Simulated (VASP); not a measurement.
A run of VASP 6.6.1 is set up as follows.

POSCAR

```
ZrO2
1.0
    0.0000000000      2.5356849173      2.5356849173
    2.5356849173      0.0000000000      2.5356849173
    2.5356849173      2.5356849173      0.0000000000
Zr O
1 2
Direct
    0.0000000000      0.0000000000      0.0000000000
    0.2500000000      0.2500000000      0.2500000000
    0.7500000000      0.7500000000      0.7500000000
```

File INCAR.step1:

```
PREC = Accurate ; ENCUT = 500
EDIFF = 1E-8 ; ISMEAR = 0
SIGMA = 0.01 ; LREAL = False
LASPH = True ; NELM = 100
ALGO = Normal ; LWAVE = True
LCHARG = False ; GGA = PE
```

File INCAR.step2:

```
PREC = Accurate ; ENCUT = 500
EDIFF = 1E-8 ; ISMEAR = 0
SIGMA = 0.01 ; LREAL = False
LASPH = True ; NELM = 1
ALGO = Exact ; LWAVE = True
LCHARG = False ; GGA = PE
NBANDS = 328 ; LOPTICS = True
ISTART = 1
```

File INCAR.step3:

```
PREC = Accurate ; ENCUT = 500
EDIFF = 1E-8 ; ISMEAR = 0
SIGMA = 0.01 ; LREAL = False
LASPH = True ; ALGO = EVGW0
LWAVE = False ; LCHARG = False
GGA = PE ; NELMGW = 1
NBANDS = 328 ; ENCUTGW = 180.0
NOMEGA = 48 ; PRECFOCK = Fast
ISTART = 1 ; NBANDSGW = 20
```

File KPOINTS:

```
Automatic mesh
0
Gamma
  2 2 2
```

Potentials or basis: VASP PAW PBE potentials, release 64 (Zr_sv_GW, O_GW).

Command:

```sh
$ cat potpaw_PBE.64/Zr_sv_GW/POTCAR potpaw_PBE.64/O_GW/POTCAR > POTCAR
$ cp INCAR.step1 INCAR
$ mpirun -np 1 vasp_std > vasp.out
$ cp INCAR.step2 INCAR
$ mpirun -np 1 vasp_std > vasp.out
$ cp INCAR.step3 INCAR
$ mpirun -np 1 vasp_std > vasp.out
```

Question: Estimate the quasiparticle gap.

Answer: 4.38 eV.

Question: What does it give for the least direct quasiparticle gap?

Answer: 4.81 eV.

Question: Estimate the least direct gap of the starting levels on the mesh.

Answer: 3.63 eV.

Caveat: the k points lie up to 1.07 Å⁻¹ apart, too coarse for converged energies, forces and pressures; screening cutoff and mesh are small and nothing is extrapolated, so the quasiparticle values aren't converged.

Refining the calculation:

There is a fault in the input of the VASP run above. The frequency grid, with NOMEGA = 48 and OMEGAMAX left to VASP, is too coarse. By default VASP stretches the grid to reach the deepest valence level, and Zr_sv_GW holds deep semicore states, so few points are left for the transitions near the gap.

So the calculation was run again with these lines in the INCAR, and nothing else changed:

```
NOMEGA = 96
OMEGAMAX = 30
```

A third run, with NOMEGA = 192, tests whether that is enough.

|  | first run | second run | third run |
| --- | --- | --- | --- |
| quasiparticle gap (eV) | 4.38 | 4.30 | 4.29 |
| least direct quasiparticle gap (eV) | 4.81 | 4.73 | 4.75 |

The coarse grid made the gap 0.08 eV wider than the second run's. Refining further moves it by only 0.01 eV, so about 4.29 eV is the value to keep from these settings. The k mesh, the bands and the response cutoff are unchanged, so this says nothing about their convergence.

All runs used VASP 6.6.1, the later ones in a build with local bug fixes that don't change this comparison. The second took 32 s on one core of an Intel Xeon 6975P-C, on a shared host.
